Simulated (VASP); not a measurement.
# BaTe: the band gap, functional by functional, part 2 of 3

How does the band gap of BaTe depend on the functional? The starting structure is a measured crystal structure from the Crystallography Open Database. Cell and atoms stay as given. Meshes and data sets differ where the inputs say so.

VASP 6.6.1.

Results so far: LDA 1.377 eV; PBE 1.505 eV; r2SCAN 1.860 eV.

The database entry behind the starting cell differs from later determinations by our own check (about 0.2 % short), so it need not match the best structure at ambient conditions.

## 5. Bands with TB-mBJ

Level of this step: TB-mBJ; plane waves and PAW (Ba_sv, Te) (VASP).

TB-mBJ is a local potential fitted to gaps: it costs far less than a hybrid but gives no energy. Its energies, forces and stress mean nothing.

INCAR reads:

```
SYSTEM = BaTe
PREC = Accurate
ENCUT = 350
EDIFF = 1E-06
NELM = 150
ISMEAR = 0
SIGMA = 0.03
LREAL = .FALSE.
ALGO = Normal
METAGGA = MBJ
LASPH = .TRUE.
NBANDS = 20
LORBIT = 11
LWAVE = .FALSE.
LCHARG = .FALSE.
KPAR = 4
```

POSCAR reads:

```
BaTe
1.0
    0.0000000000      3.4930000000      3.4930000000
    3.4930000000      0.0000000000      3.4930000000
    3.4930000000      3.4930000000      0.0000000000
Ba Te
1 1
Direct
    0.0000000000      0.0000000000      0.0000000000
    0.5000000000      0.5000000000      0.5000000000
```

KPOINTS reads:

```
Automatic mesh
0
Gamma
6 6 6
0 0 0
```

KPOINTS_OPT reads:

```
Line mode
10
Line-mode
Reciprocal
  0.00000000   0.00000000   0.00000000 GAMMA
  0.50000000   0.00000000   0.50000000 X

  0.50000000   0.00000000   0.50000000 X
  0.50000000   0.25000000   0.75000000 W

  0.50000000   0.25000000   0.75000000 W
  0.37500000   0.37500000   0.75000000 K

  0.37500000   0.37500000   0.75000000 K
  0.00000000   0.00000000   0.00000000 GAMMA

  0.00000000   0.00000000   0.00000000 GAMMA
  0.50000000   0.50000000   0.50000000 L

  0.50000000   0.50000000   0.50000000 L
  0.62500000   0.25000000   0.62500000 U

  0.62500000   0.25000000   0.62500000 U
  0.50000000   0.25000000   0.75000000 W

  0.50000000   0.25000000   0.75000000 W
  0.50000000   0.50000000   0.50000000 L

  0.50000000   0.50000000   0.50000000 L
  0.37500000   0.37500000   0.75000000 K

  0.62500000   0.25000000   0.62500000 U
  0.50000000   0.00000000   0.50000000 X
```

The projector-augmented-wave data sets are Ba_sv and Te (PBE family, release 64).

On the command line:

```bash
$ mpirun -np 4 vasp_std
```

The program printed:

```text
[banner, memory and clock lines left out]
running    4 mpi-ranks, on    1 nodes
[...]
[... a notice as in an earlier step ...]

 LDA part: xc-table for (None), standard interpolation
 POSCAR, INCAR and KPOINTS ok, starting setup
[...]
entering main loop
       N       E                     dE             d eps       ncg     rms          rms(c)
DAV:   1     0.783313567421E+03    0.78331E+03   -0.47872E+03   640   0.485E+02
DAV:   2     0.715731054525E+03   -0.67583E+02   -0.62866E+02   860   0.117E+02
DAV:   3     0.712484615704E+03   -0.32464E+01   -0.32163E+01   832   0.244E+01
DAV:   4     0.712434874541E+03   -0.49741E-01   -0.49711E-01   824   0.315E+00
[...]
DAV:   8     0.712868445510E+03    0.35744E+00   -0.22449E-01   696   0.240E+00    0.232E+00
DAV:   9     0.713696374861E+03    0.82793E+00   -0.37151E-01   652   0.324E+00    0.241E+00
DAV:  10     0.714061001103E+03    0.36463E+00   -0.23989E-01   696   0.282E+00    0.214E+00
[... 130 further cycles ...]
[...]
|                                                                             |

   1 F= 0.71338019E+03 E0= 0.71338019E+03  d E =-.191493E-33
 Start KPOINTS_OPT (optional k-point list driver)
k-point batch [1-16\100]
       N       E                     dE             ncg
DAV:   1    -0.754624733195E+03   -0.51998E+04      640
DAV:   2    -0.182732133838E+04   -0.10727E+04      820
DAV:   3    -0.188461429638E+04   -0.57293E+02      788
[... 3 lines left out ...]
DAV:   7    -0.188589019282E+04   -0.38094E-04      776
DAV:   8    -0.188589019417E+04   -0.13527E-05      732
DAV:   9    -0.188589019421E+04   -0.40141E-07      464
[...]
k-point batch [97-100\100]
       N       E                     dE             ncg
DAV:   1     0.454578708500E+04   -0.17050E+04      160
DAV:   2     0.427912771434E+04   -0.26666E+03      216
DAV:   3     0.426554894977E+04   -0.13579E+02      188
DAV:   4     0.426534278881E+04   -0.20616E+00      208
DAV:   5     0.426533664690E+04   -0.61419E-02      192
DAV:   6     0.426533649897E+04   -0.14793E-03      208
DAV:   7     0.426533649434E+04   -0.46219E-05      192
DAV:   8     0.426533649419E+04   -0.15014E-06      172
```

It took 3.2 min on 4 MPI ranks of AMD EPYC 7R43, shared host; peak memory 0.6 GiB.

OUTCAR, selected parts (step 5):

```text
  Total       23.0829766     23.0829766     23.0829766     -0.0000000      0.0000000      0.0000000
  in kB      433.8870032    433.8870032    433.8870032     -0.0000000      0.0000000      0.0000000
  external PRESSURE =     433.8870032 kB  Pullay stress =       0.0000000 kB

 POSITION                                       TOTAL-FORCE (eV/Angst)
 -----------------------------------------------------------------------------------
      0.00000      0.00000      0.00000         0.000000      0.000000     -0.000000
      3.49300      3.49300      3.49300        -0.000000      0.000000      0.000000
 -----------------------------------------------------------------------------------
    total drift:                               -0.000000      0.000000      0.000000

  FREE ENERGIE OF THE ION-ELECTRON SYSTEM (eV)
  ---------------------------------------------------
  free  energy   TOTEN  =       713.3801949738 eV

  energy  without entropy=      713.3801949738  energy(sigma->0) =      713.38019497

[... 2 parts as in an earlier step ...]

[... 1 further part left out ...]
[key lines of the parts left out:]
E-fermi :   2.2367
```

The log as kept lacks single lines of electronic cycles.

The electronic loop didn't reach EDIFF within its 150 cycles (NELM).

## 6. Bands with LDA + spin-orbit coupling

Spin-orbit coupling is switched on in this step.

INCAR reads:

```
SYSTEM = BaTe
PREC = Accurate
ENCUT = 350
EDIFF = 1E-06
NELM = 100
ISMEAR = 0
SIGMA = 0.03
LREAL = .FALSE.
ALGO = Normal
GGA = CA
LNONCOLLINEAR = .TRUE.
MAGMOM = 0 0 0 0 0 0
NBANDS = 28
GGA_COMPAT = .FALSE.
LASPH = .TRUE.
LSORBIT = .TRUE.
LORBIT = 11
LWAVE = .FALSE.
LCHARG = .FALSE.
KPAR = 4
```

POSCAR is that of step 5.

KPOINTS is that of step 5.

KPOINTS_OPT is that of step 5.

Potentials, in the order of the species: Ba_sv and Te (LDA family, release 64).

On the command line:

```bash
$ mpirun -np 4 vasp_ncl
```

The program printed:

```text
[... set-up lines as in an earlier step ...]
 entering main loop
       N       E                     dE             d eps       ncg     rms          rms(c)
DAV:   1     0.750006495348E+02    0.75001E+02   -0.49455E+03   896   0.697E+02
DAV:   2    -0.468722288474E+01   -0.79688E+02   -0.75460E+02  1156   0.158E+02
DAV:   3    -0.986915591847E+01   -0.51819E+01   -0.51489E+01  1228   0.413E+01
DAV:   4    -0.100683759298E+02   -0.19922E+00   -0.19891E+00  1336   0.713E+00
[...]
DAV:  11    -0.990340941801E+01   -0.28971E-04   -0.15935E-05  1012   0.214E-02    0.165E-02
DAV:  12    -0.990341307610E+01   -0.36581E-05   -0.19538E-06   880   0.796E-03    0.694E-03
DAV:  13    -0.990341317256E+01   -0.96460E-07   -0.14589E-07   524   0.244E-03
   1 F= -.99034132E+01 E0= -.99034132E+01  d E =-.367849E-17  mag=     0.0000    -0.0000     0.0000
 Start KPOINTS_OPT (optional k-point list driver)
k-point batch [1-16\100]
       N       E                     dE             ncg
DAV:   1    -0.456051447193E+03   -0.43393E+04      896
DAV:   2    -0.176157911293E+04   -0.13055E+04     1216
DAV:   3    -0.185043344921E+04   -0.88854E+02     1160
DAV:   4    -0.185332504034E+04   -0.28916E+01     1304
DAV:   5    -0.185334959280E+04   -0.24552E-01     1064
DAV:   6    -0.185335036007E+04   -0.76727E-03     1296
DAV:   7    -0.185335036310E+04   -0.30327E-05      976
DAV:   8    -0.185335036318E+04   -0.80600E-07      792
[...]
k-point batch [97-100\100]
       N       E                     dE             ncg
DAV:   1     0.421163989807E+04   -0.16628E+04      224
DAV:   2     0.391331898352E+04   -0.29832E+03      320
DAV:   3     0.389448313868E+04   -0.18836E+02      288
DAV:   4     0.389405196826E+04   -0.43117E+00      328
DAV:   5     0.389404789022E+04   -0.40780E-02      284
DAV:   6     0.389404773613E+04   -0.15409E-03      320
DAV:   7     0.389404773575E+04   -0.38080E-06      264
```

The job ended after 98 s (4 MPI ranks; peak memory 0.9 GiB; 6.5 min of CPU time).

OUTCAR, selected parts (step 6):

```text
  Total       -0.6666576     -0.6666576     -0.6666576      0.0000000      0.0000000      0.0000000
  in kB      -12.5310557    -12.5310557    -12.5310557      0.0000000      0.0000000      0.0000000
  external PRESSURE =     -12.5310557 kB  Pullay stress =       0.0000000 kB

 POSITION                                       TOTAL-FORCE (eV/Angst)
 -----------------------------------------------------------------------------------
      0.00000      0.00000      0.00000        -0.000000      0.000000     -0.000000
      3.49300      3.49300      3.49300         0.000000     -0.000000      0.000000
 -----------------------------------------------------------------------------------
    total drift:                                0.000000      0.000000      0.000000

  FREE ENERGIE OF THE ION-ELECTRON SYSTEM (eV)
  ---------------------------------------------------
  free  energy   TOTEN  =        -9.9034131726 eV
[... 14 lines left out ...]
    1        0.000   0.000   0.000   0.000
    2       -0.000   0.000   0.000  -0.000
--------------------------------------------------
tot         -0.000   0.000   0.000  -0.000

 magnetization (z)
# of ion       s       p       d       tot
------------------------------------------
    1        0.000   0.000  -0.000  -0.000
    2        0.000   0.000  -0.000   0.000
--------------------------------------------------
tot          0.000   0.000  -0.000   0.000

[... 1 part as in an earlier step ...]

[... 2 further parts left out ...]
[key lines of the parts left out:]
E-fermi :   2.5728
```

LDA + spin-orbit coupling gives a least gap of 1.094 eV, and a least direct gap of 1.473 eV. The least gap is -0.284 eV from that of LDA.

## 7. Bands with r2SCAN + spin-orbit coupling

Edit INCAR of step 6 so:

```diff
@@ -9,3 +9,4 @@
 ALGO = Normal
-GGA = CA
+METAGGA = R2SCAN
+LASPH = .TRUE.
 LNONCOLLINEAR = .TRUE.
@@ -14,3 +15,2 @@
 GGA_COMPAT = .FALSE.
-LASPH = .TRUE.
 LSORBIT = .TRUE.
```

POSCAR is that of step 6.

KPOINTS is that of step 6.

KPOINTS_OPT is that of step 6.

The projector-augmented-wave data sets are Ba_sv and Te (PBE family, release 64).

On the command line:

```bash
$ mpirun -np 4 vasp_ncl
```

The program printed:

```text
[... set-up lines as in an earlier step ...]
 entering main loop
       N       E                     dE             d eps       ncg     rms          rms(c)
DAV:   1     0.286249315935E+02    0.28625E+02   -0.50777E+03   896   0.717E+02
DAV:   2    -0.541730090389E+02   -0.82798E+02   -0.78324E+02  1184   0.163E+02
DAV:   3    -0.594985971486E+02   -0.53256E+01   -0.52863E+01  1236   0.425E+01
DAV:   4    -0.596891156650E+02   -0.19052E+00   -0.19021E+00  1312   0.712E+00
[...]
DAV:  11    -0.562831698753E+02    0.46960E-05   -0.72988E-05  1084   0.617E-02    0.436E-02
DAV:  12    -0.562832094271E+02   -0.39552E-04   -0.49296E-05   924   0.591E-02    0.824E-03
DAV:  13    -0.562832097425E+02   -0.31537E-06   -0.71667E-07   920   0.638E-03
   1 F= -.56283210E+02 E0= -.56283210E+02  d E =-.242291E-15  mag=    -0.0000    -0.0000    -0.0000
 Start KPOINTS_OPT (optional k-point list driver)
k-point batch [1-16\100]
       N       E                     dE             ncg
DAV:   1    -0.442187496926E+03   -0.43254E+04      896
DAV:   2    -0.183695862818E+04   -0.13948E+04     1200
DAV:   3    -0.192799374934E+04   -0.91035E+02     1160
DAV:   4    -0.193064075820E+04   -0.26470E+01     1316
DAV:   5    -0.193066588782E+04   -0.25130E-01     1068
DAV:   6    -0.193066673288E+04   -0.84506E-03     1252
DAV:   7    -0.193066674842E+04   -0.15538E-04     1004
DAV:   8    -0.193066674912E+04   -0.70451E-06      816
[...]
k-point batch [97-100\100]
       N       E                     dE             ncg
DAV:   1     0.421332558060E+04   -0.16611E+04      224
DAV:   2     0.389408362719E+04   -0.31924E+03      320
DAV:   3     0.387490838832E+04   -0.19175E+02      288
DAV:   4     0.387452493192E+04   -0.38346E+00      340
DAV:   5     0.387452167361E+04   -0.32583E-02      276
DAV:   6     0.387452156216E+04   -0.11145E-03      324
DAV:   7     0.387452156008E+04   -0.20833E-05      252
DAV:   8     0.387452155998E+04   -0.10242E-06      220
```

Run time: 6.9 min. Hardware: 4 MPI ranks; peak memory 1.2 GiB; 27 min of CPU time.

Parts of OUTCAR (step 7):

```text
  Total        0.7677740      0.7677740      0.7677740     -0.0000000      0.0000000      0.0000000
  in kB       14.4317243     14.4317243     14.4317243     -0.0000000      0.0000000      0.0000000
  external PRESSURE =      14.4317243 kB  Pullay stress =       0.0000000 kB

 POSITION                                       TOTAL-FORCE (eV/Angst)
 -----------------------------------------------------------------------------------
      0.00000      0.00000      0.00000        -0.000000      0.000000     -0.000000
      3.49300      3.49300      3.49300         0.000000      0.000000      0.000000
 -----------------------------------------------------------------------------------
    total drift:                                0.000000      0.000000      0.000000

  FREE ENERGIE OF THE ION-ELECTRON SYSTEM (eV)
  ---------------------------------------------------
  free  energy   TOTEN  =       -56.2832097425 eV

  energy  without entropy=      -56.2832097425  energy(sigma->0) =      -56.28320974

 magnetization (x)
# of ion       s       p       d       tot
------------------------------------------
    1       -0.000   0.000   0.000  -0.000
    2        0.000   0.000  -0.000   0.000
--------------------------------------------------
tot         -0.000   0.000  -0.000  -0.000

 magnetization (y)
# of ion       s       p       d       tot
------------------------------------------
    1        0.000   0.000  -0.000   0.000
    2       -0.000   0.000  -0.000  -0.000
--------------------------------------------------
tot          0.000   0.000  -0.000   0.000

 magnetization (z)
# of ion       s       p       d       tot
------------------------------------------
    1       -0.000   0.000  -0.000  -0.000
    2       -0.000   0.000   0.000  -0.000
--------------------------------------------------
tot         -0.000   0.000  -0.000  -0.000

[... 2 parts as in an earlier step ...]

[... 1 further part left out ...]
[key lines of the parts left out:]
E-fermi :   2.5285
```

r2SCAN + spin-orbit coupling gives a least gap of 1.588 eV, and a least direct gap of 1.971 eV. The least gap is -0.272 eV from that of r2SCAN.

## 8. Bands with TB-mBJ + spin-orbit coupling

Edit INCAR of step 7 so:

```diff
@@ -4,3 +4,3 @@
 EDIFF = 1E-06
-NELM = 100
+NELM = 150
 ISMEAR = 0
@@ -9,3 +9,3 @@
 ALGO = Normal
-METAGGA = R2SCAN
+METAGGA = MBJ
 LASPH = .TRUE.
```

POSCAR is that of step 7.

KPOINTS is that of step 7.

KPOINTS_OPT is that of step 7.

On the command line:

```bash
$ mpirun -np 4 vasp_ncl
```

The program printed:

```text
[... set-up lines as in an earlier step ...]
 entering main loop
       N       E                     dE             d eps       ncg     rms          rms(c)
DAV:   1     0.800096348164E+03    0.80010E+03   -0.50109E+03   896   0.697E+02
DAV:   2     0.717695600516E+03   -0.82401E+02   -0.78631E+02  1204   0.164E+02
DAV:   3     0.712364826879E+03   -0.53308E+01   -0.52803E+01  1184   0.419E+01
DAV:   4     0.712146345600E+03   -0.21848E+00   -0.21786E+00  1296   0.724E+00
[...]
DAV:   8     0.712588943734E+03    0.30382E+00   -0.36425E-01   988   0.367E+00    0.262E+00
DAV:   9     0.713252507361E+03    0.66356E+00   -0.30970E-01  1008   0.406E+00    0.246E+00
DAV:  10     0.713505543782E+03    0.25304E+00   -0.11730E-01   928   0.263E+00    0.264E+00
[... 130 further cycles ...]
DAV: 141     0.714852943957E+03    0.39251E+01   -0.12133E+01   912   0.296E+01    0.164E+01
DAV: 142     0.710803565681E+03   -0.40494E+01   -0.25286E+01   908   0.512E+01    0.154E+01
DAV: 143     0.715467155866E+03    0.46636E+01   -0.25700E+01   912   0.470E+01    0.169E+01
[...]
1 F= 0.70765748E+03 E0= 0.70765748E+03  d E =-.654264E-21  mag=     0.0000    -0.0000    -0.0000
 Start KPOINTS_OPT (optional k-point list driver)
k-point batch [1-16\100]
       N       E                     dE             ncg
DAV:   1     0.181172564092E+04   -0.20715E+04     1004
DAV:   2    -0.243028375132E+04   -0.42420E+04     1636
DAV:   3    -0.323846984012E+04   -0.80819E+03     1184
[... 3 lines left out ...]
DAV:   7    -0.326152473768E+04   -0.19979E-03     1204
DAV:   8    -0.326152474896E+04   -0.11272E-04     1160
DAV:   9    -0.326152474911E+04   -0.15868E-06      932
[...]
k-point batch [97-100\100]
       N       E                     dE             ncg
DAV:   1     0.482030974233E+04   -0.10541E+04      248
DAV:   2     0.379049147133E+04   -0.10298E+04      400
DAV:   3     0.355122699571E+04   -0.23926E+03      328
[... 3 lines left out ...]
DAV:   7     0.354597776411E+04   -0.10106E-03      328
DAV:   8     0.354597775820E+04   -0.59040E-05      276
DAV:   9     0.354597775812E+04   -0.86017E-07      248
```

Elapsed: 12 min, on 4 MPI ranks; peak memory 1.3 GiB.

From OUTCAR (step 8):

```text
  Total      214.3678652    214.3678652    214.3678652     -0.0000000      0.0000000     -0.0000000
  in kB     4029.4383250   4029.4383250   4029.4383250     -0.0000000      0.0000000     -0.0000000
  external PRESSURE =    4029.4383250 kB  Pullay stress =       0.0000000 kB

 POSITION                                       TOTAL-FORCE (eV/Angst)
 -----------------------------------------------------------------------------------
      0.00000      0.00000      0.00000         0.000000      0.000000     -0.000000
      3.49300      3.49300      3.49300         0.000000     -0.000000      0.000000
 -----------------------------------------------------------------------------------
    total drift:                                0.000000      0.000000      0.000000

  FREE ENERGIE OF THE ION-ELECTRON SYSTEM (eV)
  ---------------------------------------------------
  free  energy   TOTEN  =       707.6574784184 eV

  energy  without entropy=      707.6574784184  energy(sigma->0) =      707.65747842

 magnetization (x)
# of ion       s       p       d       tot
------------------------------------------
    1       -0.000   0.000   0.000  -0.000
    2        0.000  -0.000   0.000  -0.000
--------------------------------------------------
tot         -0.000   0.000   0.000  -0.000

 magnetization (y)
# of ion       s       p       d       tot
------------------------------------------
    1       -0.000  -0.000   0.000  -0.000
    2       -0.000  -0.000  -0.000  -0.000
--------------------------------------------------
tot         -0.000  -0.000  -0.000  -0.000

 magnetization (z)
# of ion       s       p       d       tot
------------------------------------------
    1       -0.000   0.000   0.000  -0.000
    2        0.000  -0.000  -0.000   0.000
--------------------------------------------------
tot         -0.000   0.000   0.000  -0.000

[... 2 parts as in an earlier step ...]

[... 1 further part left out ...]
[key lines of the parts left out:]
E-fermi :  11.1504
```

The log as kept lacks single lines of electronic cycles.

The electronic loop didn't reach EDIFF within its 150 cycles (NELM).

## Going back to the run that failed

The band run in step 5 didn't reach self-consistency in the 150 steps that NELM allowed. Late in its longest cycle it stood at:

```text
DAV: 148     0.713498915301E+03   -0.22125E+00   -0.13184E-01   668   0.218E+00    0.177E+00
DAV: 149     0.713349205117E+03   -0.14971E+00   -0.80461E-02   740   0.126E+00    0.181E+00
DAV: 150     0.713380194974E+03    0.30990E-01   -0.12222E-02   704   0.679E-01
```

VASP says so:

```text
 -----------------------------------------------------------------------------
|                                                                             |
|           W    W    AA    RRRRR   N    N  II  N    N   GGGG   !!!           |
|           W    W   A  A   R    R  NN   N  II  NN   N  G    G  !!!           |
|           W    W  A    A  R    R  N N  N  II  N N  N  G       !!!           |
|           W WW W  AAAAAA  RRRRR   N  N N  II  N  N N  G  GGG   !            |
|           WW  WW  A    A  R   R   N   NN  II  N   NN  G    G                |
|           W    W  A    A  R    R  N    N  II  N    N   GGGG   !!!           |
|                                                                             |
|     The electronic self-consistency was not achieved in the given           |
|     number of steps (NELM). The forces and other quantities evaluated       |
|     might not be reliable so examine the results carefully. If you find     |
|     spurious results, we suggest increasing NELM, if you were close to      |
|     convergence or switching to a different ALGO or adjusting the           |
|     density mixing parameters otherwise.                                    |
|                                                                             |
 -----------------------------------------------------------------------------
```

The first run and the new tries:

| run | outcome | wall time |
| --- | --- | --- |
| first run | not converged after 150 cycles | 3.2 min |
| the same settings | not converged after 150 cycles | 2.5 min |
| gentler mixing of the density and more electronic steps | not converged after 500 cycles | 6.8 min |
| the data sets Ba_sv_GW + Te_GW at 520 eV and more electronic steps | converged after 41 cycles | 59 s |

The first run was on 4 MPI ranks of AMD EPYC 7R43 (Zen 3), shared host. The new runs used another build of VASP 6.6.1, on 4 MPI ranks of AMD EPYC (Zen 3) in a virtual machine, shared host. The input that worked differs from the first in these lines:

```diff
-ENCUT = 350
+ENCUT = 520
-NELM = 150
+NELM = 300
-NBANDS = 20
```

Started by `mpirun -np 4 vasp_std`, it ends with:

```text
DAV:  39     0.712413386460E+03   -0.59075E-04   -0.22362E-08   256   0.300E-03    0.142E-04
DAV:  40     0.712413383475E+03   -0.29848E-05   -0.14280E-08   252   0.338E-03    0.187E-04
DAV:  41     0.712413382879E+03   -0.59644E-06   -0.84446E-09   252   0.205E-03
   1 F= 0.71241338E+03 E0= 0.71241338E+03  d E =-.257476E-13
```

Among its results: gap 2.284 eV. The run that converged has the data sets Ba_sv_GW and Te_GW in place of Ba_sv and Te. Gentler mixing on the first data sets didn't help. The new run's energies have another zero than those of runs on the first data sets.

Other runs above failed in the same way:

| run | what worked | outcome | wall time, on various hosts |
| --- | --- | --- | --- |
| TB-mBJ with spin-orbit coupling band run (step 8) | the data sets Ba_sv_GW + Te_GW at 520 eV and more electronic steps | converged after 32 cycles; gap 2.022 eV | 12 min (4 ranks) → 2.4 min (8 ranks) |

(Part 2 of 3 ends here.)

[Lines on the potential files, build, host, timing and source positions are cut from VASP's logs without a mark.]

[Logs are printed without paths, hosts, clocks, repeated set-up lines and the standing remarks that a program may print on its own settings, such as how far it seeks lower states.]

[Hosts, paths, dates, database ids (printed as entryN), source tags and the programs' standing remarks are cut or masked in the printed files.]
